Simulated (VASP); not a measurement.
# BP (F-43m) in VASP: dielectric tensor with r2SCAN

Aim: the dielectric tensor of BP with r2SCAN.

Program: VASP 6.6.1. These are calculated values, not measurements. Logs are shortened: lines on timing, memory, paths and dates and some standing lists are left out, and cuts for length are marked.

## 1. The cell of the first run

The structure is cubic, space group F-43m (No. 216). Conventional cell: a = 4.537 Å, b = 4.537 Å, c = 4.537 Å, α = 90.00°, β = 90.00°, γ = 90.00°. B (site symmetry -43m) has 4 P at 1.96 Å within 2.6 Å. P (site symmetry -43m) has 4 B at 1.96 Å within 2.6 Å.

## 2. Dielectric tensor, r2SCAN

The input, INCAR:

```
PREC     = Accurate       # precision mode
ENCUT    = 520            # plane-wave cutoff, eV
EDIFF    = 1E-8           # SCF threshold, eV
ISMEAR   = 0              # smearing method
SIGMA    = 0.01           # smearing width, eV
LREAL    = F              # projectors in reciprocal space
LASPH    = T              # aspherical terms in the spheres
NELM     = 100            # most SCF steps
ALGO     = Normal         # electronic algorithm
ISIF     = 2              # what is computed and relaxed
LWAVE    = F              # write WAVECAR
LCHARG   = F              # write CHGCAR
METAGGA  = R2SCAN         # meta-GGA
LMIXTAU  = T            
LCALCEPS = T
```

The input, KPOINTS:

```
regular mesh
0
Gamma
  8 8 8
```

The input, POSCAR:

```
BP
1.0
    0.0000000000      2.2683156780      2.2683156780
    2.2683156780      0.0000000000      2.2683156780
    2.2683156780      2.2683156780      0.0000000000
B P
1 1
Direct
    0.0000000000      0.0000000000      0.0000000000
    0.2500000000      0.2500000000      0.2500000000
```

Potentials or basis: VASP PAW PBE potentials, release 64 (B, P).

Launch:

```sh
> cat potpaw_PBE.64/B/POTCAR potpaw_PBE.64/P/POTCAR > POTCAR
> mpirun -np 1 vasp_std > vasp.out
```

OUTCAR:

```text
PREC = Accurate
   ENCUT = 520
   EDIFF = 1E-8
   ISMEAR = 0
   LREAL = F
   LASPH = T
   NELM = 100
   ISIF = 2
   METAGGA = R2SCAN

 ion  position               nearest neighbor table
   1  0.000  0.000  0.000-   2 1.96   2 1.96   2 1.96   2 1.96
   2  0.250  0.250  0.250-   1 1.96   1 1.96   1 1.96   1 1.96

  LATTYP: Found a face centered cubic cell.
 ALAT       =     4.5366313560

  Lattice vectors:

 A1 = (   0.0000000000,   2.2683156780,   2.2683156780)
 A2 = (   2.2683156780,   0.0000000000,   2.2683156780)
 A3 = (   2.2683156780,   2.2683156780,   0.0000000000)

Analysis of symmetry for initial positions (statically):
=====================================================================
 Subroutine PRICEL returns:
 Original cell was already a primitive cell.

 Routine SETGRP: Setting up the symmetry group for a
 face centered cubic supercell.

 Subroutine GETGRP returns: Found 24 space group operations
 (whereof 24 operations were pure point group operations)
 out of a pool of 48 trial point group operations.

The static configuration has the point symmetry T_d .

Analysis of symmetry for dynamics (positions and initial velocities):
=====================================================================
 Subroutine PRICEL returns:
 Original cell was already a primitive cell.

 Routine SETGRP: Setting up the symmetry group for a
 face centered cubic supercell.

 Subroutine GETGRP returns: Found 24 space group operations
 (whereof 24 operations were pure point group operations)
 out of a pool of 48 trial point group operations.

The dynamic configuration has the point symmetry T_d .

 Subroutine INISYM returns: Found 24 space group operations
 (whereof 24 operations are pure point group operations),
 and found     1 'primitive' translations

----------------------------------------------------------------------------------------

                                     Primitive cell

  volume of cell :      23.3421

  direct lattice vectors                    reciprocal lattice vectors
     0.000000000  2.268315678  2.268315678    -0.220427873  0.220427873  0.220427873
     2.268315678  0.000000000  2.268315678     0.220427873 -0.220427873  0.220427873
     2.268315678  2.268315678  0.000000000     0.220427873  0.220427873 -0.220427873

  length of vectors
     3.207882796  3.207882796  3.207882796     0.381792275  0.381792275  0.381792275

  position of ions in fractional coordinates (direct lattice)
     0.000000000  0.000000000  0.000000000
     0.250000000  0.250000000  0.250000000

  ion indices of the primitive-cell ions
   primitive index   ion index
                 1           1
                 2           2

----------------------------------------------------------------------------------------

 KPOINTS: regular mesh

Automatic generation of k-mesh.
 Grid dimensions read from file:
 generate k-points for:    8    8    8

 Generating k-lattice:

  Cartesian coordinates                     Fractional coordinates (reciprocal lattice)
    -0.027553484  0.027553484  0.027553484     0.125000000  0.000000000  0.000000000
     0.027553484 -0.027553484  0.027553484     0.000000000  0.125000000  0.000000000
     0.027553484  0.027553484 -0.027553484     0.000000000  0.000000000  0.125000000

  Length of vectors
     0.047724034  0.047724034  0.047724034

  Shift w.r.t. Gamma in fractional coordinates (k-lattice)
     0.000000000  0.000000000  0.000000000

 Subroutine IBZKPT returns following result:
 ===========================================

 Found     29 irreducible k-points:

 Following reciprocal coordinates:
            Coordinates               Weight
  0.000000  0.000000  0.000000      1.000000
  0.125000  0.000000  0.000000      8.000000
  0.250000  0.000000  0.000000      8.000000
  0.375000  0.000000  0.000000      8.000000
  0.500000  0.000000  0.000000      4.000000
  0.125000  0.125000  0.000000      6.000000
[... 16 lines left out ...]
  0.500000  0.250000  0.125000     48.000000
 -0.375000  0.250000  0.125000     24.000000
 [... further k-points ...]
   k-points           NKPTS =     29   k-points in BZ     NKDIM =     29   number of bands    NBANDS=      8
   number of dos      NEDOS =    301   number of ions     NIONS =      2
   total plane-waves  NPLWV =  13824
   dimension x,y,z NGX =    24 NGY =   24 NGZ =   24
   dimension x,y,z NGXF=    48 NGYF=   48 NGZF=   48
   ions per type =               1   1
   NGX,Y,Z   is equivalent  to a cutoff of  12.44, 12.44, 12.44 a.u.
   NGXF,Y,Z  is equivalent  to a cutoff of  24.88, 24.88, 24.88 a.u.
 SYSTEM =  unknown system
   PREC   = accura    normal or accurate (medium, high low for compatibility)
   ISTART =      0    job   : 0-new  1-cont  2-samecut
   ICHARG =      2    charge: 1-file 2-atom 10-const
   ISPIN  =      1    spin polarized calculation?
   LNONCOLLINEAR =      F non collinear calculations
   LSORBIT =      F    spin-orbit coupling
   LASPH  =      T    aspherical Exc in radial PAW
   ENCUT  =  520.0 eV  38.22 Ry    6.18 a.u.   5.96  5.96  5.96*2*pi/ulx,y,z
   NELM   =    100;   NELMIN=  2; NELMDL= -5     # of ELM steps
   EDIFF  = 0.1E-07   stopping-criterion for ELM
   LREAL  =      F    real-space projection
   EDIFFG = 0.1E-06   stopping-criterion for IOM
   NSW    =      0    number of steps for IOM
   IBRION =     -1    ionic relax: 0-MD 1-quasi-New 2-CG
   NFREE  =      0    steps in history (QN), initial steepest desc. (CG)
   ISIF   =      2    stress and relaxation
   ISYM   =      2    0-nonsym 1-usesym 2-fastsym
   POTIM  = 0.5000    time-step for ionic-motion
   TEBEG  =    0.0;   TEEND  =   0.0 temperature during run
   PSTRESS=    0.0 pullay stress
   NELECT =       8.0000    total number of electrons
   NUPDOWN=      -1.0000    fix difference up-down
   EMIN   =  10.00;   EMAX   =-10.00  energy-range for DOS
   EFERMI =   0.00;   METHOD = LEGACY
   ISMEAR =     0;   SIGMA  =   0.01  broadening in eV -4-tet -1-fermi 0-gaus
   EFERMI_NEDOS =   21; number of points for ismear=-14 and -15
   IALGO  =     38    algorithm
   IMIX   =      4    mixing-type and parameters
     AMIX     =   0.40;   BMIX     =  1.00
     AMIX_MAG =   1.60;   BMIX_MAG =  1.00
  volume/ion in A,a.u.               =      11.67        78.76
  Fermi-wavevector in a.u.,A,eV,Ry     =   1.145666  2.164995 17.858333  1.312550
  Thomas-Fermi vector in A             =   2.282353
   LORBIT       =      0    0 simple, 1 ext, 2 COOP (PROOUT), +10 PAW based schemes
   METAGGA = R2SCAN    functional components
   LHFCALC =     F    Hartree Fock is set to
   AEXX    =    0.0000 exact exchange contribution
   IVDW    =     0    specifies the selected vdW correction
   LEPSILON=     F    determine dielectric tensor
   LRPA    =     F    only Hartree local field effects (RPA)
   LRPA       =     F
 non-spin polarized calculation
 Gauss-broadening in eV      SIGMA  =   0.01
  energy-cutoff  :      520.00
  volume of cell :       23.34
 maximum number of plane-waves:       638
   NGX = 11   NGY = 11   NGZ = 11

 number of electron       8.0000000 magnetization

 Free energy of the ion-electron system (eV)
  ---------------------------------------------------
  ext. energy  EPLUGINS =         0.00000000
  ---------------------------------------------------
  free energy    TOTEN  =       -17.30956968 eV

  energy without entropy =      -17.30956968  energy(sigma->0) =      -17.30956968

 E-fermi :   7.4537     XC(G=0): -11.5046

 val. band max:        7.4008727788   @ k =   0.0000   0.0000   0.0000
 cond. band min:   10000.0000000000   @ k =   0.0000   0.0000   0.0000
 fundamental gap:   9992.5991272212
 Fermi energy:         7.4537444912

 k-point     1 :       0.0000    0.0000    0.0000
  band No.  band energies     occupation
      1      -8.8673      2.00000
      2       7.4004      2.00000
      3       7.4005      2.00000
      4       7.4009      2.00000
      5   10000.0000      0.00000
      6   10000.0000      0.00000
      7   10000.0000      0.00000
      8   10000.0000      0.00000
[... 243 lines left out ...]
 k-point    24 :      -0.3750    0.2500    0.1250
  band No.  band energies     occupation
      1      -4.6692      2.00000
      2      -1.5139      2.00000
      3       2.6341      2.00000
      4       4.1178      2.00000
      5   10000.0000      0.00000
      6   10000.0000      0.00000
      7   10000.0000      0.00000
      8   10000.0000      0.00000

 [... further k-points ...]

------------------------ aborting loop because EDIFF is reached ----------------------------------------

            Ionic dipole moment: p[ion]=(     5.67079     5.67079     5.67079 ) |e| Angst

 Total electronic dipole moment: p[elc]=(     0.00115     0.00115     0.01099 ) |e| Angst

 MACROSCOPIC STATIC DIELECTRIC TENSOR (including local field effects)
 ------------------------------------------------------
           8.632895     0.000000     0.000000
           0.000000     8.632895    -0.000000
           0.000000    -0.000000     8.632895
 ------------------------------------------------------

 PIEZOELECTRIC TENSOR (including local field effects) (e Angst)
          XX          YY          ZZ          XY          YZ          ZX
  --------------------------------------------------------------------------------
  x     0.00000    -0.00000    -0.00000     0.00000     0.09509     0.00000
  y     0.00000     0.00000     0.00000     0.00000     0.00000     0.09509
  z    -0.00000    -0.00000     0.00000     0.09509    -0.00000     0.00000

 PIEZOELECTRIC TENSOR (including local field effects) (C/m^2)
          XX          YY          ZZ          XY          YZ          ZX
  --------------------------------------------------------------------------------
  x     0.00000    -0.00000    -0.00000     0.00000     0.06527     0.00000
  y     0.00000     0.00000     0.00000     0.00000     0.00000     0.06527
  z    -0.00000    -0.00000     0.00000     0.06527    -0.00000     0.00000

 BORN EFFECTIVE CHARGES (including local field effects) (in |e|, cummulative output)
 ---------------------------------------------------------------------------------
 ion    1
    1    -0.44266     0.00000    -0.00000
    2     0.00000    -0.44266     0.00000
    3    -0.00000     0.00000    -0.44266
 ion    2
    1     0.44266    -0.00000    -0.00000
    2    -0.00000     0.44266    -0.00000
    3     0.00000    -0.00000     0.44266

  FORCE on cell =-STRESS in cart. coord.  units (eV):
  Direction    XX          YY          ZZ          XY          YZ          ZX
  --------------------------------------------------------------------------------------
  -------------------------------------------------------------------------------------
  Total       -0.0730472     -0.0730472     -0.0730472      0.0000000      0.0000000      0.0000000
  in kB       -5.0138801     -5.0138801     -5.0138801      0.0000000      0.0000000      0.0000000
  external PRESSURE =      -5.0138801 kB  Pullay stress =       0.0000000 kB

 VOLUME and BASIS-vectors are now :
 -----------------------------------------------------------------------------
  energy-cutoff  :      520.00
  volume of cell :       23.34
      direct lattice vectors                 reciprocal lattice vectors
     0.000000000  2.268315678  2.268315678    -0.220427873  0.220427873  0.220427873
     2.268315678  0.000000000  2.268315678     0.220427873 -0.220427873  0.220427873
     2.268315678  2.268315678  0.000000000     0.220427873  0.220427873 -0.220427873

 POSITION                                       TOTAL-FORCE (eV/Angst)
 -----------------------------------------------------------------------------------
      0.00000      0.00000      0.00000         0.000000      0.000000      0.000000
      1.13416      1.13416      1.13416        -0.000000     -0.000000     -0.000000
 -----------------------------------------------------------------------------------
    total drift:                                0.000000      0.000000      0.000000

  FREE ENERGIE OF THE ION-ELECTRON SYSTEM (eV)
  ---------------------------------------------------
  free  energy   TOTEN  =       -17.3095696803 eV

  energy  without entropy=      -17.3095696803  energy(sigma->0) =      -17.30956968
```

Wall time 12 min (1 thread of Intel Xeon 6975P-C, shared host); peak memory 0.26 GiB.

What came out:

* Band gap on the k mesh: 1.48 eV, indirect (least direct gap 3.64 eV)
* Electronic dielectric tensor (diagonal): 8.63
* Born charges (mean of the diagonal): B -0.44; P +0.44 e

Levels at points of the mesh, in eV from the valence-band top:
| k point | band 2 | band 3 | band 4 | band 5 | band 6 | band 7 |
| --- | --- | --- | --- | --- | --- | --- |
| (0.00, 0.00, 0.00) | 0.00 | 0.00 | 0.00 | 3.64 | 3.64 | 3.64 |
| (0.50, 0.00, 0.00) | -9.51 | -1.87 | -1.87 | 4.14 | 5.03 | 5.03 |
| (0.50, 0.50, 0.00) | -9.13 | -4.35 | -4.35 | 1.54 | 1.91 | 13.07 |

Electronic dielectric tensor:
```
8.63 0.00 0.00
0.00 8.63 0.00
0.00 0.00 8.63
```

Born effective charge tensors (e):
atom 1, B
```
-0.44  0.00  0.00
 0.00 -0.44  0.00
 0.00  0.00 -0.44
```
atom 2, P
```
0.44 0.00 0.00
0.00 0.44 0.00
0.00 0.00 0.44
```

Dipole moments of the cell (e·Å, modulo the quantum; the electronic one includes what the last applied field induces): ionic 5.671, 5.671, 5.671; electronic 0.001, 0.001, 0.011

Caveat: the PAW data sets were made with another functional, which shifts forces and pressure a little.

Where the log of VASP gives a gap of about 10000 eV, its empty bands hold a placeholder energy. The results here don't use that gap.

A closer look at the VASP input:

There is a warning in the output of the VASP run above:

```
One or more components of EFIELD_PEAD are too large for comfort. In
all probability, you are too near to the onset of Zener tunneling.
Possible SOLUTIONS:
) Choose a smaller electric field.
) Use a less dense grid of k-points.
```

The finite field is too strong for this gap and k mesh. Near the onset of Zener tunnelling the polarised state is no longer stable, and the response needn't be linear. A weaker field also needs a tight EDIFF, as the signal shrinks with it.

The run was repeated with this line in the INCAR, and nothing else changed:

```
EFIELD_PEAD = 0.002 0.002 0.002
```

The warning no longer appears.

|  | first run | second run |
| --- | --- | --- |
| electronic dielectric constant, mean of the diagonal | 8.63 | 8.54 |
| largest Born charge in size, mean of the diagonal (e) | 0.44 | 0.44 |

With the change the dielectric constant falls by 0.09 (1.0 %). The weaker field's signal is nearer the noise of the electronic convergence, so the difference is a guide to the uncertainty rather than a correction.

Both runs used VASP 6.6.1, the later one in a build with local bug fixes that don't change this comparison. The second took 6.1 min on one core of an Intel Xeon Platinum 8375C, on a shared host.
